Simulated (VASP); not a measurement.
# ZrSe₂: GW band gap, scheme by scheme

ZrSe₂, P-3m1 (no. 164), 3 atoms in the cell. PBE, GW; PAW potentials Zr_sv_GW, Se_GW (PBE set).

| GW scheme | Frequency points | Quasiparticle gap on the mesh (eV) | Gap of the starting point on the mesh (eV) | Quasiparticle gap at the zone centre (eV) | Starting gap at the zone centre (eV) | Correction of the gap between the band edges on the mesh (eV) | Time (s) |
|---|---|---|---|---|---|---|---|
| evGW0 low-scaling | 12 | 0.80 | 0.26 | 1.40 | 0.67 | 0.55 | 202 |
| evGW0 | 96 | 0.87 | 0.26 | 1.47 | 0.67 | 0.61 | 34 |
| QSGW0 | 96 | 0.64 | 0.26 | 1.17 | 0.67 | 0.39 | 55 |

Limits: band edges that lie off the 2 × 2 × 1 mesh are missed; rows 2, 3: the dielectric constant, 125, is that of the 2 × 2 × 1 mesh and far above the crystal's own.

## Input of the first row

INCAR.step1:
```
  ALGO = Normal
  EDIFF = 1E-8
  ENCUT = 400
  GGA = PE
  ISMEAR = 0
  LASPH = T
  LCHARG = F
  LREAL = F
  LWAVE = T
  NELM = 150
  PREC = Accurate
  SIGMA = 0.05
```

INCAR.step2, as INCAR.step1 but for:
```
- ALGO = Normal
- NELM = 150
+ ALGO = Exact
+ ISTART = 1
+ LOPTICS = T
+ NBANDS = 272
+ NELM = 1
```

INCAR.step3:
```
  ALGO = EVGW0R
  ENCUT = 400
  ENCUTGW = 130
  GGA = PE
  ISMEAR = 0
  ISTART = 1
  LASPH = T
  LCHARG = F
  LFOCKSTD = T
  LREAL = F
  LWAVE = F
  MAXMEM = 1800
  NBANDS = 272
  NBANDSGW = 22
  NELMGW = 4
  NOMEGA = 12
  PREC = Accurate
  PRECFOCK = Fast
  SIGMA = 0.05
```

KPOINTS:
```
k-points
0
Gamma
  2 2 1
```

POSCAR:
```
ZrSe2
1.0
    3.7980000000      0.0000000000      0.0000000000
   -1.8990000000      3.2891644836      0.0000000000
    0.0000000000      0.0000000000      6.1920000000
Zr Se
1 2
Direct
    0.0000000000      0.0000000000      0.0000000000
    0.6666666667      0.3333333333      0.7500000000
    0.3333333333      0.6666666667      0.2500000000
```

Commands (each step's output is kept before the next begins):
```
cat potpaw_PBE.64/Zr_sv_GW/POTCAR potpaw_PBE.64/Se_GW/POTCAR > POTCAR
cp INCAR.step1 INCAR
mpirun -np 4 vasp_std > vasp.out
cp INCAR.step2 INCAR
mpirun -np 4 vasp_std > vasp.out
cp INCAR.step3 INCAR
mpirun -np 4 vasp_std > vasp.out
```

Changes of the last row against the first:
```
(step 3)
- ALGO = EVGW0R
- NOMEGA = 12
- MAXMEM = 1800
- LFOCKSTD = True
+ ALGO = QPGW0
+ NOMEGA = 96
+ OMEGAMAX = 20
```

VASP 6.6.1 took 202 s on 4 cores (Intel Xeon Platinum 8375C @ 2.90GHz (Ice Lake)), a shared host.

A second look at the settings:

The output of one of the VASP runs behind these results (ZrSe2, GW on PBE, 2×2×1 mesh) holds a warning:

```
Automatic setting of frequency mesh for GW failed. Frequency mesh
properly not suitable for determining QP energies. Consider
increasing number of kpoints.
```

The frequency grid, with NOMEGA = 96 and OMEGAMAX = 20, is too coarse for a Kohn–Sham gap of 0.26 eV. The warning speaks of k-points, but it appears when OMEGAMAX/NOMEGA is more than about half the Kohn–Sham gap, and a denser frequency grid ends it on the same k mesh.

The run was repeated with this line in the INCAR, and nothing else changed:

```
NOMEGA = 192
```

The warning no longer appears. A third run, with NOMEGA = 288, tests whether that is enough.

|  | first run | second run | third run |
| --- | --- | --- | --- |
| quasiparticle gap (eV) | 0.87 | 0.86 | 1.41 |
| least direct quasiparticle gap (eV) | 1.47 | 1.47 | 2.25 |

The gap is not yet settled: the two finer grids differ by 0.55 eV. VASP's default broadening (CSHIFT) shrinks with the grid's spacing, so finer grids also sharpen the poles, and the three values, 0.86 to 1.41 eV, show the uncertainty from this source. The k mesh, the bands and the response cutoff are unchanged, so this says nothing about their convergence.

All runs used VASP 6.6.1, the later ones in a build with local bug fixes that don't change this comparison. The second took 110 s on one core of an Intel Xeon 6975P-C, on a shared host.
